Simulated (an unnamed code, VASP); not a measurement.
# Cross-check of GeCl between VASP and the unnamed code, part 2 of 2

Wanted: the spread between two codes on one cell, functional and k mesh. The cell is taken from a series of runs on this material, whose earlier steps may have relaxed, scaled, displaced or heated it; both programs get it as it stands. Other levels of theory on this material are compared in a session of their own.

VASP 6.6.1 and the unnamed code.

So far: Set-up; VASP: zone-centre phonons, PBEsol.

### Step 2. VASP: zone-centre phonons, PBEsol (continued)

Level of this step: PBEsol; plane waves and PAW (Cl, Ge_d) (VASP).

Numbers of over 12 decimals in the logs are rounded to 6 here.

From OUTCAR (step 2):

```text
ion  position               nearest neighbor table
   1  0.000  0.000  0.193-   3 2.16
   2  0.333  0.667  0.339-   4 2.16
   3  0.000  0.000  0.256-   1 2.16   4 2.48   4 2.48   4 2.48
   4  0.333  0.667  0.276-   2 2.16   3 2.48   3 2.48   3 2.48

  LATTYP: Found a hexagonal cell.
 ALAT       =     4.1245845282
 C/A-ratio  =     8.2999553483

 Subroutine GETGRP returns: Found 12 space group operations
 (whereof  6 operations were pure point group operations)

The static configuration has the point symmetry C_3v.
 The point group associated with its full space group is D_3d.

 Found     12 irreducible k-points:

   k-points           NKPTS =     12   k-points in BZ     NKDIM =     12   number of bands    NBANDS=     27

   dimension x,y,z NGX =    30 NGY =   30 NGZ =  250
   dimension x,y,z NGXF=    60 NGYF=   60 NGZF=  500

   ENCUT  =  500.0 eV  36.75 Ry    6.06 a.u.   7.52  7.52 62.42*2*pi/ulx,y,z

   NELECT =      42.0000    total number of electrons

 k-points in reciprocal lattice and weights: Automatic mesh
   0.00000000  0.00000000  0.00000000       0.012
   0.11111111  0.00000000  0.00000000       0.074
   0.22222222  0.00000000  0.00000000       0.074
   0.33333333  0.00000000  0.00000000       0.074
   0.44444444  0.00000000  0.00000000       0.074
   0.11111111  0.11111111  0.00000000       0.074
   0.22222222  0.11111111  0.00000000       0.148
   0.33333333  0.11111111  0.00000000       0.148
   0.44444444  0.11111111  0.00000000       0.074
   0.22222222  0.22222222  0.00000000       0.074
   0.33333333  0.22222222  0.00000000       0.148
   0.33333333  0.33333333  0.00000000       0.025

 dipolmoment           0.000000      0.000000     -0.000000 electrons x Angstroem

 average (electrostatic) potential at core
       1 -99.8028       2 -99.8028       3 -83.3015       4 -83.3015

  Total       -0.0741244     -0.0741244     -0.2285797      0.0000000      0.0000000      0.0000000
  in kB       -0.2354643     -0.2354643     -0.7261079      0.0000000      0.0000000      0.0000000
  external PRESSURE =      -0.3990121 kB  Pullay stress =       0.0000000 kB

  energy-cutoff  :      500.00
  volume of cell :      504.37
      direct lattice vectors                 reciprocal lattice vectors
     4.124584528  0.000000000  0.000000000     0.242448662  0.139977800  0.000000000
    -2.062292264  3.571994982  0.000000000     0.000000000  0.279955600  0.000000000
     0.000000000  0.000000000 34.233867414     0.000000000  0.000000000  0.029210839

 POSITION                                       TOTAL-FORCE (eV/Angst)
 -----------------------------------------------------------------------------------
      0.00000      0.00000      6.60219         0.000000     -0.000000      0.039260
     -0.00000      2.38133     11.61476        -0.000000      0.000000     -0.039260
      0.00000      0.00000      8.76635        -0.000000     -0.000000     -0.035684
     -0.00000      2.38133      9.45060         0.000000      0.000000      0.035684
 -----------------------------------------------------------------------------------
    total drift:                                0.000000     -0.000000     -0.000054

 Eigenvectors and eigenvalues of the dynamical matrix
 ----------------------------------------------------

   1 f  =   13.752348 THz    86.408552 2PiTHz  458.728957 cm-1    56.875116 meV
             X         Y         Z           dx          dy          dz
      0.000000  0.000000  6.602186    -0.000000    0.000000    0.682822
     -0.000000  2.381330 11.614764     0.000000   -0.000000    0.682822
      0.000000  0.000000  8.766349     0.000000   -0.000000   -0.183724
     -0.000000  2.381330  9.450601    -0.000000    0.000000   -0.183724

   2 f  =   12.288328 THz    77.209839 2PiTHz  409.894487 cm-1    50.820416 meV
             X         Y         Z           dx          dy          dz
      0.000000  0.000000  6.602186    -0.000000    0.000000    0.563491
     -0.000000  2.381330 11.614764     0.000000   -0.000000   -0.563491
      0.000000  0.000000  8.766349     0.000000   -0.000000   -0.427174
     -0.000000  2.381330  9.450601    -0.000000    0.000000    0.427174

   3 f  =    8.898037 THz    55.908016 2PiTHz  296.806571 cm-1    36.799308 meV
             X         Y         Z           dx          dy          dz
      0.000000  0.000000  6.602186     0.000001   -0.070686    0.000000
     -0.000000  2.381330 11.614764    -0.000001    0.070686   -0.000000
      0.000000  0.000000  8.766349    -0.000009    0.703565    0.000000
     -0.000000  2.381330  9.450601     0.000009   -0.703565   -0.000000

   4 f  =    8.898037 THz    55.908016 2PiTHz  296.806571 cm-1    36.799308 meV
             X         Y         Z           dx          dy          dz
      0.000000  0.000000  6.602186     0.070686    0.000001    0.000000
     -0.000000  2.381330 11.614764    -0.070686   -0.000001   -0.000000
      0.000000  0.000000  8.766349    -0.703565   -0.000009    0.000000
     -0.000000  2.381330  9.450601     0.703565    0.000009   -0.000000

   5 f  =    5.189406 THz    32.606002 2PiTHz  173.099964 cm-1    21.461651 meV
             X         Y         Z           dx          dy          dz
      0.000000  0.000000  6.602186     0.000000   -0.000000   -0.427174
     -0.000000  2.381330 11.614764    -0.000000    0.000000    0.427174
      0.000000  0.000000  8.766349    -0.000000    0.000000   -0.563491
     -0.000000  2.381330  9.450601    -0.000000    0.000000    0.563491

   6 f  =    2.086554 THz    13.110204 2PiTHz   69.599940 cm-1     8.629289 meV
             X         Y         Z           dx          dy          dz
      0.000000  0.000000  6.602186    -0.000120    0.703565   -0.000000
     -0.000000  2.381330 11.614764     0.000120   -0.703565    0.000000
      0.000000  0.000000  8.766349    -0.000012    0.070686   -0.000000
     -0.000000  2.381330  9.450601     0.000012   -0.070686    0.000000

   7 f  =    2.086554 THz    13.110204 2PiTHz   69.599940 cm-1     8.629289 meV
             X         Y         Z           dx          dy          dz
      0.000000  0.000000  6.602186     0.703565    0.000120    0.000000
     -0.000000  2.381330 11.614764    -0.703565   -0.000120    0.000000
      0.000000  0.000000  8.766349     0.070686    0.000012   -0.000000
     -0.000000  2.381330  9.450601    -0.070686   -0.000012   -0.000000

   8 f  =    1.182447 THz     7.429531 2PiTHz   39.442173 cm-1     4.890204 meV
             X         Y         Z           dx          dy          dz
      0.000000  0.000000  6.602186     0.000072    0.605906   -0.000000
     -0.000000  2.381330 11.614764     0.000072    0.605906    0.000000
      0.000000  0.000000  8.766349    -0.000043   -0.364525   -0.000000
     -0.000000  2.381330  9.450601    -0.000043   -0.364525    0.000000

   9 f  =    1.182447 THz     7.429531 2PiTHz   39.442173 cm-1     4.890204 meV
             X         Y         Z           dx          dy          dz
      0.000000  0.000000  6.602186     0.605906   -0.000072   -0.000000
     -0.000000  2.381330 11.614764     0.605906   -0.000072    0.000000
      0.000000  0.000000  8.766349    -0.364525    0.000043   -0.000000
     -0.000000  2.381330  9.450601    -0.364525    0.000043   -0.000000

  10 f/i=    0.080868 THz     0.508108 2PiTHz    2.697462 cm-1     0.334443 meV
             X         Y         Z           dx          dy          dz
      0.000000  0.000000  6.602186     0.361509    0.046789    0.000000
     -0.000000  2.381330 11.614764     0.361509    0.046789   -0.000000
      0.000000  0.000000  8.766349     0.600894    0.077772    0.000000
     -0.000000  2.381330  9.450601     0.600894    0.077772    0.000000

  11 f/i=    0.080868 THz     0.508108 2PiTHz    2.697462 cm-1     0.334443 meV
             X         Y         Z           dx          dy          dz
      0.000000  0.000000  6.602186    -0.046789    0.361509    0.000000
     -0.000000  2.381330 11.614764    -0.046789    0.361509   -0.000000
      0.000000  0.000000  8.766349    -0.077772    0.600894    0.000000
     -0.000000  2.381330  9.450601    -0.077772    0.600894   -0.000000

  12 f/i=    4.974105 THz    31.253226 2PiTHz  165.918294 cm-1    20.571237 meV
             X         Y         Z           dx          dy          dz
      0.000000  0.000000  6.602186     0.000000    0.000000    0.183724
     -0.000000  2.381330 11.614764    -0.000000    0.000000    0.183724
      0.000000  0.000000  8.766349    -0.000000    0.000000    0.682822
     -0.000000  2.381330  9.450601    -0.000000    0.000000    0.682822

 ELASTIC MODULI CONTR FROM IONIC RELAXATION (kBar)
 Direction    XX          YY          ZZ          XY          YZ          ZX
 --------------------------------------------------------------------------------
 XX         -19.3667      7.5574     -0.5415      0.0000     10.6033     -0.0000
 YY           7.5574    -19.3667     -0.5415      0.0000    -10.6033      0.0000
 ZZ          -0.5415     -0.5415   -477.7241      0.0000     -0.0000     -0.0000
 XY           0.0000      0.0000      0.0000    -13.4620     -0.0000     12.6515
 YZ          10.6033    -10.6033     -0.0000     -0.0000    -21.9611      0.0000
 ZX          -0.0000      0.0000     -0.0000     12.6515      0.0000    -31.0434
 --------------------------------------------------------------------------------

 vacuum level on the upper side and lower side of the slab         1.675         1.675
```

Energies printed during the response cycles are not total energies of the cell.

### Step 3. The unnamed code: zone-centre phonons, PBEsol

The unnamed code runs on its PAW soft_1 files.

The same cell, functional, mesh and smearing now go to the unnamed code, which takes its cutoff from its data sets.

Contents of input.yaml:

```yaml
crystal:
  lattice:
    - [4.1245845282, 0.0, 0.0]
    - [-2.0622922641, 3.5719949815, 0.0]
    - [0.0, 0.0, 34.2338674142]
  atoms:
    - { symbol: Cl, position: [0.0, 0.0, 0.1928553909] }
    - { symbol: Cl, position: [0.3333333333, 0.6666666667, 0.3392770083] }
    - { symbol: Ge, position: [0.0, 0.0, 0.2560724233] }
    - { symbol: Ge, position: [0.3333333333, 0.6666666667, 0.2760599759] }
  periodic: [true, true, false]
kpoints:
  mp_grid: { grid: [9, 9, 1] }
hamiltonian:
  xc: pbesol
  pseudopotentials: { kind: paw, paw: { folder: soft_1 }, xc_functional: pbe }
scf:
  occupations: { method: gaussian, width: 0.01 }
output:
  eigenvalues: true
phonons:
  method: dfpt
```

Run with:

```sh
> dft run input.yaml --threads 4 --pin off --max-ram 16384MiB --backend cpu --events-out ev --progress --plain --runs-dir out
```

The program printed:

```text
Warning: crystal.symmetry: narrowed to the stabiliser of the run's FFT grids — unitary ops 12 → 6. A phonons.method: dfpt run fills in the rows of the dynamical matrix that it does not solve by its symmetry operations, which is exact only for operations that map its FFT grids onto themselves: filled in by any other, the frequencies could depend on the order in which like atoms are typed, or, by more than the grids' own error, on where the crystal sits among the grids' points. Excluded: 6 operations. The run can therefore solve more perturbations, solve them on more k-points, or both, and cost more. [rest of the remark cut]
Engine: dft, aarch64-unknown-linux-gnu
Pseudopotentials: kind: paw
Pseudopotential: Cl, paw, valence charge 7, recommended cutoff 420 eV (normal), soft_1/Cl.paw
Pseudopotential: Ge, paw, valence charge 14, recommended cutoff 420 eV (normal), soft_1/Ge.paw
Functional definition: PBEsol
  exchange = pbesol_x
  correlation = pbesol_c
Crystal: 4 atoms, lattice volume = 504.367 Å³
Basis set: ecut = 420 eV, 9751 PW (Γ), exchange–correlation on 60×60×480 points (8 copies of the dense FFT grid, shifted against one another)
Bands: 26, of which v1, the nominal top of the filled ones, is band 21 counted from 1 (20 counted from 0)
Symmetry: 12 space group operations
k-points: 25 of 81 (irreducible under 2 space group operations, time reversal used)
Non-local potential: Cl, projectors of the file, l = 0: 2, l = 1: 2, l = 2: 1
Non-local potential: Ge, projectors of the file, l = 0: 2, l = 1: 2, l = 2: 3, l = 3: 1
PAW form: soft (Blöchl's): semilocal exchange-correlation on the pseudo side does not see the compensation charge
PAW frozen core: Cl, regenerated for the run's functional, and the local potential with it (the file was generated under x = pbe(κ = 0.804, μ = 0.219515), c = pbe(β = 0.066725))
PAW frozen core: Ge, regenerated for the run's functional, and the local potential with it (the file was generated under x = pbe(κ = 0.804, μ = 0.219515), c = pbe(β = 0.066725))
PAW one-centre angular grid: Cl, 110 points (default); XC on 64 Gauss nodes
PAW one-centre angular grid: Ge, 590 points (default); XC on 64 Gauss nodes
Initial density: superposition of atomic densities (neutral atoms: chi_scale 0, normalization atom)
Initial wavefunctions: pseudopotential atomic-orbital guess
Functional: x = pbesol(κ = 0.804, μ = 0.123457), c = pbesol(β = 0.046)
iter 1 solved again at ethr=2.86e-3 eV; its pass at ethr=3.10e-3 eV (dr2=1.20e0 eV) is discarded
SCF iter   1: F=—  HF=-10630.970242 eV  |F-HF|=—  |Δ(HF+E_count)|=         —  Δρ=1.51e-2  dr2=1.17e0  ethr=2.86e-3  ⟨swp⟩=1.0  Hψ=5400  notcnv=0
preconditioner: auto → Resta (q_TF=auto, 1.803 Å⁻¹)  ε∞=1.5  [insulator: Δε(μ)=0.313 eV  Ē_g=10.687 eV  σ=0.010 eV  W_gap=1.00  n_scr=48 (ndim 8)  ℏωp=7.8 eV  f_vac=0.760  D(μ)=0.00/eV (n_scr^D=0)  ε∞_Penn≈1.5  vacuum switching on, ρ_ref=8.3e-3 e/Å³]
SCF iter   2: F=—  HF=-10630.716809 eV  |F-HF|=—  |Δ(HF+E_count)|=   2.53e-1  Δρ=7.44e-3  dr2=2.13e-1  ethr=2.79e-3  ⟨swp⟩=4.6  Hψ=1261  notcnv=0
SCF iter   3: F=—  HF=-10630.697989 eV  |F-HF|=—  |Δ(HF+E_count)|=   1.88e-2  Δρ=3.09e-3  dr2=5.25e-2  ethr=5.08e-4  ⟨swp⟩=3.9  Hψ=1364  notcnv=0  defer=25
SCF iter   4: F=—  HF=-10630.693662 eV  |F-HF|=—  |Δ(HF+E_count)|=   4.33e-3  Δρ=5.18e-4  dr2=1.51e-3  ethr=1.25e-4  ⟨swp⟩=4.1  Hψ=1194  notcnv=0  defer=25
SCF iter   5: F=—  HF=-10630.694064 eV  |F-HF|=—  |Δ(HF+E_count)|=   4.02e-4  Δρ=1.68e-4  dr2=8.32e-5  ethr=3.58e-6  ⟨swp⟩=3.3  Hψ=1318  notcnv=0  defer=25
SCF iter   6: F=—  HF=-10630.694133 eV  |F-HF|=—  |Δ(HF+E_count)|=   6.97e-5  Δρ=3.34e-5  dr2=4.74e-6  ethr=1.98e-7  ⟨swp⟩=2.8  Hψ=1314  notcnv=0  defer=25
SCF iter   7: F=—  HF=-10630.694134 eV  |F-HF|=—  |Δ(HF+E_count)|=   4.69e-7  Δρ=9.74e-6  dr2=4.72e-7  ethr=1.13e-8  ⟨swp⟩=3.0  Hψ=1286  notcnv=0  defer=25
SCF iter   8: F=—  HF=-10630.694172 eV  |F-HF|=—  |Δ(HF+E_count)|=   3.84e-5  Δρ=3.65e-6  dr2=6.80e-8  ethr=1.12e-9  ⟨swp⟩=3.3  Hψ=1408  notcnv=0  defer=23
SCF iter   9: F=—  HF=-10630.694172 eV  |F-HF|=—  |Δ(HF+E_count)|=   5.53e-8  Δρ=6.03e-7  dr2=2.53e-9  ethr=1.62e-10  ⟨swp⟩=3.2  Hψ=1245  notcnv=0  defer=23
SCF iter  10: F=—  HF=-10630.694172 eV  |F-HF|=—  |Δ(HF+E_count)|=   4.57e-9  Δρ=9.58e-8  dr2=9.14e-11  ethr=6.03e-12  ⟨swp⟩=3.4  Hψ=1315  notcnv=0  defer=23
SCF iter  11: F=-10630.694172 eV  HF=-10630.694172 eV  |F-HF|=6.00e-11  |Δ(HF+E_count)|=  2.93e-10  Δρ=2.77e-8  dr2=4.80e-12  ethr=1.00e-12  ⟨swp⟩=19.6  Hψ=4699  notcnv=0
SCF 1 converged in 11 iterations: F = -10630.694172 eV  dr2 = 4.80e-12
  greatest PAW one-centre occupation: 0.998 electrons in one spin orbital (limit 2), on the Ge atom at site 3 (counted from 0), in its partial waves of l = 2
DFPT response loops at Γ: preconditioner auto → none (the input reference at scf.mixing.eps_inf says where Resta's filter doesn't serve); β = 0.50; Broyden in place of MSR1
SCF converged after 11 iterations
Free energy (F): -10630.694172 eV
Harris-Foulkes:  -10630.694172 eV  (|F-HF|=6.00e-11)
Internal energy: -10630.694172 eV  (E = F + TS)
E sigma→0 (E₀):  -10630.694172 eV
Fermi energy:    -6.011603 eV
--- Per-component energies (eV) ---
  E_band       = -879.696862
  E_kinetic    = 488.497357
  E_local      = -79220.679899  (includes V_loc(G=0)·N_el)
  E_nonlocal   = 502.797522
  E_hartree    = 39149.749354
  E_xc         = -352.936083
  E_vxc        = -359.559873  (∫ρ·V_xc dr)
  E_paw        = -5228.397300  (= ΣΔE_a)
  E_vpaw       = -590.250889  (= ΣTr[D̂ρ^β])
  E_aug_tail   = 0.000253  (compensation charges beyond the density's cutoff)
  E_ewald      = 34028.281884
  E_core_change = 1.992740  (= ΣΔE_core)
  E_smearing   = -0.000000  (= −TS)
  E_closure    = 0.000000  (closes the sum)
  Σ components = -10630.694172   (vs F -10630.694172, Δ=0.00e0)
--- Band table (eV; the first three rows and the last of 25) ---
  k-point 0: bands = [... 17 lower, -8.3059, -8.3059, -6.1044, -6.1044, -5.9192, -4.0555, -2.3583, -2.3583, ... 1 higher]
  k-point 1: bands = [... 17 lower, -8.4008, -8.3239, -7.2016, -6.2798, -4.6988, -3.9317, -2.4011, -1.9157, ... 1 higher]
  k-point 2: bands = [... 17 lower, -8.6121, -8.3748, -7.9362, -6.6080, -4.2805, -3.6504, -1.6093, -0.8720, ... 1 higher]
  k-point 24: bands = [... 17 lower, -8.7729, -8.6654, -8.3352, -7.4728, -3.0874, -2.3376, -1.9415, -1.0332, ... 1 higher]
--- Phonons (Γ-DFPT): 8 representative perturbations + reference, on 25 of 81 k-points (Σ response iterations 34) ---
  ASR residual: 6.237e-5 → 0.000e0 eV/Å²; symmetrization residual: 1.591e-5 eV/Å²
  The last average, over the group as it would stand without the narrowing to the FFT grids, took up to 5.828e-7 eV/Å² of the zone centre's force constants
  ASR residual per site (eV/Å²): 6.24e-5 6.07e-5 5.22e-5 5.44e-5
  Γ frequencies (cm⁻¹): 0.00 0.00 0.00 36.44 36.44 67.33 67.33 171.71 296.70 296.70 413.13 427.78
  non-analytic LO–TO correction: not included (Born effective charges unavailable; polar crystals: no LO–TO splitting at Γ)
```

Wall time 92 s (4 threads of Arm Neoverse V1, shared host); peak memory 1.7 GiB.

### Step 4. Side by side

Known differences besides the potentials themselves: the unnamed code cuts the interaction across the vacuum, VASP repeats the sheet with a dipole correction (LDIPOL); the cutoff is 420 eV in the unnamed code and 500 eV in VASP; the unnamed code makes its cores anew for this functional, VASP keeps those of its PBE data sets. Total energies have different zeros and are not compared.

Compared:

```tsv
quantity	unnamed code	VASP	difference
frequency 1 of the sorted lists (cm⁻¹)	0.0	-165.9	+165.9
```

That frequency is where the two lists differ most. Here are all the zone-centre modes by rising frequency (cm⁻¹; imaginary ones negative). Three are rigid translations and should lie at zero:

```tsv
program	modes
unnamed code	0.0, 0.0, 0.0, 36.4, 36.4, 67.3, 67.3, 171.7, 296.7, 296.7, 413.1, 427.8
VASP	-165.9, -2.7, -2.7, 39.4, 39.4, 69.6, 69.6, 173.1, 296.8, 296.8, 409.9, 458.7
```

Not compared: the zone-centre modes one by one (VASP has an acoustic mode far from zero). Where the cell holds vacuum, a pressure given here is an average over it and none of the material.

### Step 5. Summary of results

- difference in frequency 1 of the sorted lists (zone-centre phonons, PBEsol): 166 cm⁻¹

The difference in frequency 1 of the sorted lists is 166 cm⁻¹ (zone-centre phonons, PBEsol). What causes the difference of the zone-centre phonons, PBEsol pair stays open here. 4 further pairs of this series are not shown here. How closely two codes agree says nothing of how well the functional describes the real material.

### Going back: the dipole correction in a response run

The input of VASP's phonon run of GeCl at PBEsol combines linear response (IBRION = 8) with the dipole correction (LDIPOL). VASP doesn't warn of that, but in this version the combination can spoil the modes that move atoms along the normal. The modes show it: a free slab can be moved in any direction at no cost, so three of them must be zero, yet only two lie within 10 cm⁻¹ of zero.

The rerun leaves the dipole correction out. Changes to INCAR:

```diff
-LDIPOL = .TRUE.
-IDIPOL = 3
-DIPOL = 0.5 0.5 0.266
-LVHAR = .TRUE.
```

VASP rounds the bands to 28 for these ranks. Before and after:

| run | LDIPOL |
| --- | --- |
| first run | on |
| rerun | off |
| finite displacements | on |

The modes in cm⁻¹, with imaginary ones negative and each column sorted, so that a row need not be the same vibration throughout:

| no. | first run | rerun | finite displacements | unnamed code, unchanged |
| --- | --- | --- | --- | --- |
| 1 | -165.9 | -2.8 | -2.7 | 0.0 |
| 2 | -2.7 | -2.8 | -2.7 | 0.0 |
| 3 | -2.7 | -0.6 | -0.5 | 0.0 |
| 4 | 39.4 | 39.4 | 38.9 | 36.4 |
| 5 | 39.4 | 39.4 | 38.9 | 36.4 |
| 6 | 69.6 | 69.6 | 69.3 | 67.3 |
| 7 | 69.6 | 69.6 | 69.3 | 67.3 |
| 8 | 173.1 | 173.1 | 172.8 | 171.7 |
| 9 | 296.8 | 296.8 | 296.5 | 296.7 |
| 10 | 296.8 | 296.8 | 296.5 | 296.7 |
| 11 | 409.9 | 409.9 | 409.9 | 413.1 |
| 12 | 458.7 | 424.0 | 424.9 | 427.8 |

Finite displacements (IBRION = 6) are an independent check, and do work with the dipole correction. Row by row, the rerun and that check differ by at most 1.0 cm⁻¹. Differences are taken before rounding. The first run was on 2 MPI ranks of Intel Xeon Platinum 8259CL at 2.50GHz (Skylake/Cascade Lake), shared host. The new runs used another build of VASP 6.6.1, on 8 MPI ranks of AMD EPYC (Zen 3) in a virtual machine, shared host.

Row by row, the first run and the rerun differ most at no. 1 (-165.9 against -2.8 cm⁻¹) and no. 12 (458.7 against 424.0 cm⁻¹). Row by row, the rerun and the unnamed code differ by at most 3.9 cm⁻¹. These values supersede the first ones. Other numbers and conclusions above still rest on the first settings, and may be off too.

[Lines on the potential files, build, host, timing and source positions are cut from VASP's logs without a mark.]

[Logs are printed without paths, hosts, clocks, repeated set-up lines and the standing remarks that a program may print on its own settings, such as how far it seeks lower states.]

[Hosts, paths, dates, database ids (printed as entryN), source tags and the programs' standing remarks are cut or masked in the printed files.]

[VASP runs that did not converge can be left out without a line of their own.]
